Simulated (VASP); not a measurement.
A run of VASP 6.6.1 is set up as follows.

The input INCAR:

```
SYSTEM = Al2GaP2
PREC = Accurate ; ENCUT = 600
EDIFF = 1E-6 ; ISMEAR = 0
SIGMA = 0.1 ; LREAL = .False.
LASPH = .True. ; NELM = 80
ALGO = Normal ; ISIF = 3
LWAVE = .False. ; LCHARG = .False.
GGA = PE ; IBRION = 2
NSW = 90 ; EDIFFG = -0.04
```

The input KPOINTS:

```
Automatic mesh
0
Gamma
  4 4 4
  0 0 0
```

POSCAR

```
Al2GaP2
1.0
    3.8679117400      0.0000000000      0.0000000000
    0.0000000000      3.8679117400      0.0000000000
    0.0000000000      0.0000000000      6.7795444000
Al Ga P
2 1 2
Direct
    0.0000000000      0.0000000000      0.4773570600
    0.5000000000      0.5000000000      0.1365541200
    0.5000000000      0.5000000000      0.4032638800
    0.0000000000      0.0000000000      0.0519095700
    0.5000000000      0.5000000000      0.8507358800
```

Potentials or basis: VASP PAW PBE potentials, release 64 (Al, Ga_d, P).

The run is started by

```bash
$ cat potpaw_PBE.64/Al/POTCAR potpaw_PBE.64/Ga_d/POTCAR potpaw_PBE.64/P/POTCAR > POTCAR
$ mpirun -np 1 vasp_std > vasp.out
```

(1) Estimate the space group after relaxing (to 0.05 Å).

(2) Predict the relaxed cell.

(3) Predict the relaxed volume.

Answers

(1) P4mm (No. 99).

(2) a = 3.367 Å, b = 3.367 Å, c = 8.811 Å, α = 90.00°, β = 90.00°, γ = 90.00°.

(3) 19.97 Å³/atom.

Caveat: the k points lie up to 0.47 Å⁻¹ apart in the final cell; the bands computed are all filled at some k points, so no gap is given.

Timing: the PBE cell relaxation behind this (5 atoms in its input) needed 5.2 min of wall time on one MPI rank of Intel Xeon 6975P-C (Granite Rapids). The host was shared with other jobs.

Refining the calculation:

There is a warning in the output of the VASP run above:

```
Your highest band is occupied at some k-points! Unless you are
performing a calculation for an insulator or semiconductor, without
unoccupied bands, you have included TOO FEW BANDS!! Please increase
the parameter NBANDS in file INCAR to ensure that the highest band
is unoccupied at all k-points. It is always recommended to include
a few unoccupied bands to accelerate the convergence of
molecular-dynamics runs (even for insulators or semiconductors),
since the presence of unoccupied bands improves wavefunction
prediction and helps to suppress 'band-crossings'.
```

With 18 bands the highest one wasn't always empty. A run without an empty band can't tell whether further states should be occupied, and if they should, its results are off.

So the calculation was run again with this line in the INCAR, and nothing else changed:

```
NBANDS = 26
```

The warning no longer appears.

|  | first run | second run |
| --- | --- | --- |
| relaxed volume per atom (Å³) | 19.97 | 19.96 |
| relaxed length of the first cell vector (Å) | 3.367 | 3.365 |
| relaxed length of the third cell vector (Å) | 8.811 | 8.816 |

Here the values hardly move, which could only be known by checking.

Both runs used VASP 6.6.1, the later one in a build with local bug fixes. The second took 8.7 min on one core of an Intel Xeon 6975P-C, on a shared host.
